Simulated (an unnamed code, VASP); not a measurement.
# C (Diamond): VASP beside the unnamed code, part 2 of 2

Aim: how closely do two programs agree when they are given the same cell, functional and k mesh? The cell is taken from a series of VASP runs on this material, whose earlier steps may have relaxed, scaled or displaced it; both programs get it as it stands. Valence electrons are named where the data sets of a main pair hold unlike numbers.

VASP 6.6.1 and the unnamed code.

So far: Set-up; the unnamed code: elastic constants, r2SCAN.

## (3) VASP: elastic constants, r2SCAN

Level of this step: r2SCAN; plane waves and PAW (C) (VASP).

The same cell, functional, mesh and smearing now go to VASP, with its own data sets.

Lines of VASP's logs that name or quote its potential files are left out.

INCAR reads:

```
SYSTEM = C
PREC = Accurate
ENCUT = 800
EDIFF = 1E-07
NELM = 100
ISMEAR = 0
SIGMA = 0.03
LREAL = .FALSE.
ALGO = Normal
METAGGA = R2SCAN
LASPH = .TRUE.
NBANDS = 10
LORBIT = 11
LWAVE = .FALSE.
LCHARG = .FALSE.
KPAR = 4
IBRION = 6
NFREE = 2
POTIM = 0.015
ISIF = 3
NSW = 1
```

POSCAR reads:

```
C
1.0
    0.0000000000      1.7904552648      1.7904552648
    1.7904552648      0.0000000000      1.7904552648
    1.7904552648      1.7904552648      0.0000000000
C
2
Direct
    0.7500000000      0.7500000000      0.7500000000
    0.5000000000      0.5000000000      0.5000000000
```

KPOINTS reads:

```
Automatic mesh
0
Gamma
10 10 10
0 0 0
```

PAW data sets: C (PBE family, release 64).

On the command line:

```bash
mpirun -np 4 vasp_std
```

Some long numbers in the logs are rounded to 6 decimals here.

Log:

```text
[banner, memory and clock lines left out]
running    4 mpi-ranks, on    1 nodes
 distrk:  each k-point on    1 cores,    4 groups
 distr:  one band on    1 cores,    1 groups

 POSCAR found type information on POSCAR C
 POSCAR found :  1 types and       2 ions
|                                                                             |
|               ----> ADVICE to this user running VASP <----                  |
|                                                                             |
|     You enforced a specific xc type in the INCAR file but a different       |
|     [... a line on the potential file left out ...]
|     I HOPE YOU KNOW WHAT YOU ARE DOING!                                     |
|                                                                             |

 LDA part: xc-table for (None), standard interpolation
 POSCAR, INCAR and KPOINTS ok, starting setup
 FFT: planning ... GRIDC
 FFT: planning ... GRID_SOFT
 FFT: planning ... GRID
 WAVECAR not read
 entering main loop
       N       E                     dE             d eps       ncg     rms          rms(c)
DAV:   1     0.816027339934E+01    0.81603E+01   -0.63564E+03   940   0.112E+03
DAV:   2    -0.212242783924E+02   -0.29385E+02   -0.28389E+02  1348   0.165E+02
DAV:   3    -0.219393631897E+02   -0.71508E+00   -0.71198E+00  1124   0.206E+01
DAV:   4    -0.219413701935E+02   -0.20070E-02   -0.20070E-02  1054   0.117E+00
DAV:   5    -0.219413722477E+02   -0.20542E-05   -0.20542E-05  1056   0.407E-02    0.504E+00
DAV:   6    -0.197627803262E+02    0.21786E+01   -0.25989E-01  1016   0.425E+00    0.376E+00
DAV:   7    -0.196702587157E+02    0.92522E-01   -0.25066E-01  1032   0.394E+00    0.742E-01
DAV:   8    -0.196710819390E+02   -0.82322E-03   -0.35866E-03  1032   0.582E-01    0.389E-01
DAV:   9    -0.196714270112E+02   -0.34507E-03   -0.16836E-04  1004   0.177E-01    0.118E-02
DAV:  10    -0.196714289405E+02   -0.19293E-05   -0.28673E-06  1114   0.152E-02    0.706E-03
DAV:  11    -0.196714298827E+02   -0.94219E-06   -0.77688E-07  1012   0.855E-03    0.662E-04
DAV:  12    -0.196714297972E+02    0.85458E-07   -0.93228E-09   520   0.834E-04
   1 F= -.19671430E+02 E0= -.19671430E+02  d E =-.104589E-19
[... from here on, the cycles between the ionic steps are left out ...]
   2 F= -.19655201E+02 E0= -.19655201E+02  d E =-.115605E-11
   3 F= -.19670315E+02 E0= -.19670315E+02  d E =-.468448E-16
   5 F= -.19670315E+02 E0= -.19670315E+02  d E =-.468288E-16
   6 F= -.19655201E+02 E0= -.19655201E+02  d E =-.115531E-11
   7 F= -.19670315E+02 E0= -.19670315E+02  d E =-.468483E-16
   8 F= -.19666855E+02 E0= -.19666855E+02  d E =-.124525E-19
   9 F= -.19666855E+02 E0= -.19666855E+02  d E =-.124749E-19
  10 F= -.19666855E+02 E0= -.19666855E+02  d E =-.414626E-20
  11 F= -.19666855E+02 E0= -.19666855E+02  d E =-.417809E-20
  12 F= -.19666855E+02 E0= -.19666855E+02  d E =-.953315E-20
  13 F= -.19666855E+02 E0= -.19666855E+02  d E =-.103793E-19
  14 F= -.19667218E+02 E0= -.19667218E+02  d E =-.112691E-11
 Finite differences progress:
  Degree of freedom:   7/  7
  Displacement:        1/  2
  Total:              13/ 14
 bond charge predicted
       N       E                     dE             d eps       ncg     rms          rms(c)
DAV:   1    -0.196651232839E+02    0.20942E-02   -0.12696E+00  3430   0.875E+00    0.232E-01
DAV:   2    -0.196673654256E+02   -0.22421E-02   -0.81553E-03  3892   0.896E-01    0.146E-01
DAV:   3    -0.196672204428E+02    0.14498E-03   -0.89905E-04  3716   0.251E-01    0.137E-02
DAV:   4    -0.196672182174E+02    0.22255E-05   -0.37097E-05  3810   0.624E-02    0.850E-03
DAV:   5    -0.196672174899E+02    0.72744E-06   -0.49026E-06  3688   0.186E-02    0.617E-04
DAV:   6    -0.196672175161E+02   -0.26135E-07   -0.21161E-07  3586   0.439E-03
  15 F= -.19667218E+02 E0= -.19667218E+02  d E =-.112986E-11
 Finite differences progress:
  Degree of freedom:   7/  7
  Displacement:        2/  2
  Total:              14/ 14
```

Parts of OUTCAR (step 3):

```text
ion  position               nearest neighbor table
   1  0.750  0.750  0.750-   2 1.55   2 1.55   2 1.55   2 1.55
   2  0.500  0.500  0.500-   1 1.55   1 1.55   1 1.55   1 1.55

  LATTYP: Found a face centered cubic cell.
 ALAT       =     3.5809105296

 Subroutine GETGRP returns: Found 48 space group operations
 (whereof 24 operations were pure point group operations)

The static configuration has the point symmetry T_d .
 The point group associated with its full space group is O_h .

 Found     47 irreducible k-points:

   k-points           NKPTS =     47   k-points in BZ     NKDIM =     47   number of bands    NBANDS=     10

   dimension x,y,z NGX =    24 NGY =   24 NGZ =   24
   dimension x,y,z NGXF=    48 NGYF=   48 NGZF=   48

   ENCUT  =  800.0 eV  58.80 Ry    7.67 a.u.   5.84  5.84  5.84*2*pi/ulx,y,z

   NELECT =       8.0000    total number of electrons

 k-points in reciprocal lattice and weights: Automatic mesh
   0.00000000  0.00000000  0.00000000       0.001
   0.10000000  0.00000000  0.00000000       0.008
   0.20000000  0.00000000  0.00000000       0.008
   0.30000000  0.00000000  0.00000000       0.008
   0.40000000  0.00000000  0.00000000       0.008
   0.50000000  0.00000000  0.00000000       0.004
   0.10000000  0.10000000  0.00000000       0.006
   0.20000000  0.10000000  0.00000000       0.024
   0.30000000  0.10000000  0.00000000       0.024
[...]
-0.30000000  0.40000000  0.20000000       0.024
  -0.30000000  0.50000000  0.20000000       0.012

 average (electrostatic) potential at core
       1 -47.6098       2 -47.6098

 E-fermi :   9.8980

 k-point     1 :       0.0000    0.0000    0.0000
  band No.  band energies     occupation
      1     -12.9923      2.00000
      2       9.2949      2.00000
      3       9.5388      2.00000
      4       9.7761      2.00000
      5      15.1311      0.00000
      6      15.3352      0.00000
      7      15.5503      0.00000
      8      23.0684      0.00000
      9      29.7695      0.00000
    ...

 k-point     2 :       0.1000    0.0000    0.0000
  band No.  band energies     occupation
      1     -12.7057      2.00000
      2       7.6397      2.00000
      3       8.9914      2.00000
      4       9.2742      2.00000
      5      15.7752      0.00000
      6      16.0129      0.00000
      7      16.4476      0.00000
      8      23.3826      0.00000
      9      30.2358      0.00000
    ...

 k-point     3 :       0.2000    0.0000    0.0000
  band No.  band energies     occupation
      1     -11.8514      2.00000
      2       4.3110      2.00000
      3       8.0557      2.00000
      4       8.3156      2.00000
      5      16.9855      0.00000
      6      17.2426      0.00000
      7      17.6191      0.00000
      8      24.2577      0.00000
      9      31.0179      0.00000
    ...

  Total       -0.5077015     -0.5042432     -0.5042432      0.0000000      0.0226873      0.0000000
  in kB      -70.8595900    -70.3769075    -70.3769075      0.0000000      3.1664572      0.0000000
  external PRESSURE =     -70.5378017 kB  Pullay stress =       0.0000000 kB

  energy-cutoff  :      800.00
  volume of cell :       11.48
      direct lattice vectors                 reciprocal lattice vectors
     0.000000000  1.790455265  1.790455265    -0.279258583  0.279258583  0.279258583
     1.790455265  0.000000000  1.790455265     0.279258583 -0.279258583  0.279258583
     1.790455265  1.790455265  0.000000000     0.279258583  0.279258583 -0.279258583

 POSITION                                       TOTAL-FORCE (eV/Angst)
 -----------------------------------------------------------------------------------
      2.67068      2.68568      2.68568         0.561466     -0.000000     -0.000000
      1.79046      1.79046      1.79046        -0.561466      0.000000      0.000000
 -----------------------------------------------------------------------------------
    total drift:                                0.000540     -0.000000     -0.000000

  FREE ENERGIE OF THE ION-ELECTRON SYSTEM (eV)
  ---------------------------------------------------
  free  energy   TOTEN  =       -19.6672175161 eV

  energy  without entropy=      -19.6672175161  energy(sigma->0) =      -19.66721752

  SYMMETRIZED ELASTIC MODULI (kBar)
 Direction    XX          YY          ZZ          XY          YZ          ZX
 --------------------------------------------------------------------------------
 XX       10826.8066   1087.4650   1087.4650      0.0000     -0.0000      0.0000
 YY        1087.4650  10826.8066   1087.4650     -0.0000      0.0000      0.0000
 ZZ        1087.4650   1087.4650  10826.8066     -0.0000     -0.0000     -0.0000
 XY           0.0000     -0.0000     -0.0000   5678.1275      0.0000      0.0000
 YZ          -0.0000      0.0000     -0.0000      0.0000   5678.1275      0.0000
 ZX           0.0000      0.0000     -0.0000      0.0000      0.0000   5678.1275
 --------------------------------------------------------------------------------

 Eigenvectors and eigenvalues of the dynamical matrix
 ----------------------------------------------------

   1 f  =   39.029836 THz   245.231691 2PiTHz 1301.895190 cm-1   161.414359 meV
             X         Y         Z           dx          dy          dz
      2.685683  2.685683  2.685683     0.000000   -0.707107    0.000000
      1.790455  1.790455  1.790455     0.000000    0.707107    0.000000

   2 f  =   39.029836 THz   245.231691 2PiTHz 1301.895190 cm-1   161.414359 meV
             X         Y         Z           dx          dy          dz
      2.685683  2.685683  2.685683    -0.707107    0.000000    0.000000
      1.790455  1.790455  1.790455     0.707107    0.000000    0.000000

   3 f  =   39.029836 THz   245.231691 2PiTHz 1301.895190 cm-1   161.414359 meV
             X         Y         Z           dx          dy          dz
      2.685683  2.685683  2.685683     0.000000    0.000000   -0.707107
      1.790455  1.790455  1.790455     0.000000    0.000000    0.707107

   4 f  =    0.000000 THz     0.000000 2PiTHz    0.000000 cm-1     0.000000 meV
             X         Y         Z           dx          dy          dz
      2.685683  2.685683  2.685683     0.707107    0.000000    0.000000
      1.790455  1.790455  1.790455     0.707107    0.000000    0.000000

   5 f  =    0.000000 THz     0.000000 2PiTHz    0.000000 cm-1     0.000000 meV
             X         Y         Z           dx          dy          dz
      2.685683  2.685683  2.685683     0.000000    0.707107    0.000000
      1.790455  1.790455  1.790455     0.000000    0.707107    0.000000

   6 f  =    0.000000 THz     0.000000 2PiTHz    0.000000 cm-1     0.000000 meV
             X         Y         Z           dx          dy          dz
      2.685683  2.685683  2.685683     0.000000    0.000000    0.707107
      1.790455  1.790455  1.790455     0.000000    0.000000    0.707107

 ELASTIC MODULI CONTR FROM IONIC RELAXATION (kBar)
 Direction    XX          YY          ZZ          XY          YZ          ZX
 --------------------------------------------------------------------------------
 XX          -0.0000     -0.0000     -0.0000      0.0000      0.0000      0.0000
 YY          -0.0000     -0.0000     -0.0000      0.0000      0.0000      0.0000
 ZZ          -0.0000     -0.0000     -0.0000      0.0000      0.0000      0.0000
 XY           0.0000      0.0000      0.0000     -8.5250      0.0000      0.0000
 YZ           0.0000      0.0000      0.0000      0.0000     -8.5250      0.0000
 ZX           0.0000      0.0000      0.0000      0.0000      0.0000     -8.5250
 --------------------------------------------------------------------------------

 TOTAL ELASTIC MODULI (kBar)
 Direction    XX          YY          ZZ          XY          YZ          ZX
 --------------------------------------------------------------------------------
 XX       10826.8066   1087.4650   1087.4650      0.0000     -0.0000      0.0000
 YY        1087.4650  10826.8066   1087.4650     -0.0000      0.0000      0.0000
 ZZ        1087.4650   1087.4650  10826.8066     -0.0000     -0.0000     -0.0000
 XY           0.0000     -0.0000     -0.0000   5669.6025      0.0000      0.0000
 YZ          -0.0000      0.0000     -0.0000      0.0000   5669.6025      0.0000
 ZX           0.0000      0.0000     -0.0000      0.0000      0.0000   5669.6025
 --------------------------------------------------------------------------------

 total charge
# of ion       s       p       d       tot
------------------------------------------
    1        0.842   1.727   0.000   2.568
    2        0.842   1.727   0.000   2.568
--------------------------------------------------
tot          1.684   3.453   0.000   5.137

[... 3 further parts left out ...]
```

CONTCAR:

```
C
   1.00000000000000
     0.0000000000000000    1.7904552648000001    1.7904552648000001
     1.7904552648000001    0.0000000000000000    1.7904552648000001
     1.7904552648000001    1.7904552648000001    0.0000000000000000
  C
     2
Direct
     0.7541888787435512    0.7458111212564488    0.7458111212564487
     0.5000000000000000    0.5000000000000000    0.5000000000000000
```

The last energy, forces, stress and levels in OUTCAR belong to the last displaced cell, not to the cell of POSCAR. The PAW data sets were made with PBE, which is usual practice but a small mismatch for other functionals.

Levels, forces or a CONTCAR printed for this step are those of its last displaced cell, not of the structure at rest.

## (4) Side by side

Known differences besides the potentials themselves: VASP keeps PBE cores, the unnamed code makes them for the functional; the cutoff is 500 eV in the unnamed code and 800 eV in VASP; VASP takes each elastic constant from one size of strain, the unnamed code from those that its log lists. Total energies have different zeros and are not compared.

Compared:

| quantity | unnamed code | VASP | difference |
| --- | --- | --- | --- |
| C11 (GPa) | 1071.3 | 1082.7 | -1.05 % |
| C22 (GPa) | 1071.3 | 1082.7 | -1.05 % |
| C33 (GPa) | 1071.3 | 1082.7 | -1.05 % |
| C12 (GPa) | 98.6 | 108.8 | -9.30 % |
| C13 (GPa) | 98.6 | 108.8 | -9.30 % |
| C23 (GPa) | 98.6 | 108.8 | -9.30 % |
| C44 (GPa) | 563.2 | 567.0 | -0.66 % |
| C55 (GPa) | 563.2 | 567.0 | -0.66 % |
| C66 (GPa) | 563.2 | 567.0 | -0.66 % |

## (5) Summary of results

* difference in C12 (elastic constants, r2SCAN): -9.3 %

**Reading.** The difference in C12 is -9.3 % (elastic constants, r2SCAN), beyond the 5 % picked in this series as the mark of a large difference. How closely two codes agree says nothing of how well the functional describes the real material.

## Correction: elastic constants of a cell under stress

The cell of VASP's elastic run in step 3 isn't at equilibrium: it stands at a pressure of -7.1 GPa. IBRION = 6 differentiates the stress times the volume, which gives the slope of stress against strain only at zero stress. Otherwise the constants that change the volume, C11 to C33, come out too low in a compressed cell and too high in a stretched one, each by about the size of the stress along its axis, and VASP doesn't warn of it.

The slopes can be measured directly. The cell is stretched and compressed by 1 % along x, y and z, the atoms are relaxed in each of the six cells, and the stresses are differenced. Six more cells at 0.5 % test the step. Changes to INCAR:

```diff
-IBRION = 6
+IBRION = 2
-NFREE = 2
-POTIM = 0.015
-ISIF = 3
+ISIF = 2
-NSW = 1
+NSW = 40
+EDIFFG = -0.002
```

The first run was on 4 MPI ranks of Intel Xeon Platinum 8259CL at 2.50GHz (Skylake/Cascade Lake), shared host. The new runs used another build of VASP 6.6.1, on 4 MPI ranks of AMD EPYC (Zen 4) in a virtual machine, shared host. In GPa, with Cij and Cji averaged:

| constant | first run | from ±1 % | from ±0.5 % | unnamed code |
| --- | --- | --- | --- | --- |
| C11 | 1082.7 | 1072.3 | 1072.0 | 1071.4 |
| C12 | 108.8 | 100.7 | 100.5 | 98.6 |
| mean of the nine (Voigt bulk modulus) | 433.4 | 424.5 | 424.4 | 422.9 |

Halving the strain moves no constant by more than 0.3 GPa. On average the direct constants lie 8.9 GPa below the first ones, where the pressure alone would put them 7.1 GPa below. The unnamed code's mean less VASP's goes from -10.5 to -1.7 GPa. The shear constants weren't repeated. Relaxing the cell to zero stress before an elastic run avoids the question.

[Lines on the potential files, build, host, timing and source positions are cut from VASP's logs without a mark.]

[Logs are printed without paths, hosts, clocks, repeated set-up lines and the standing remarks that a program may print on its own settings, such as how far it seeks lower states.]

[Hosts, paths, dates, database ids (printed as entryN), source tags and the programs' standing remarks are cut or masked in the printed files.]

[VASP runs that did not converge can be left out without a line of their own.]
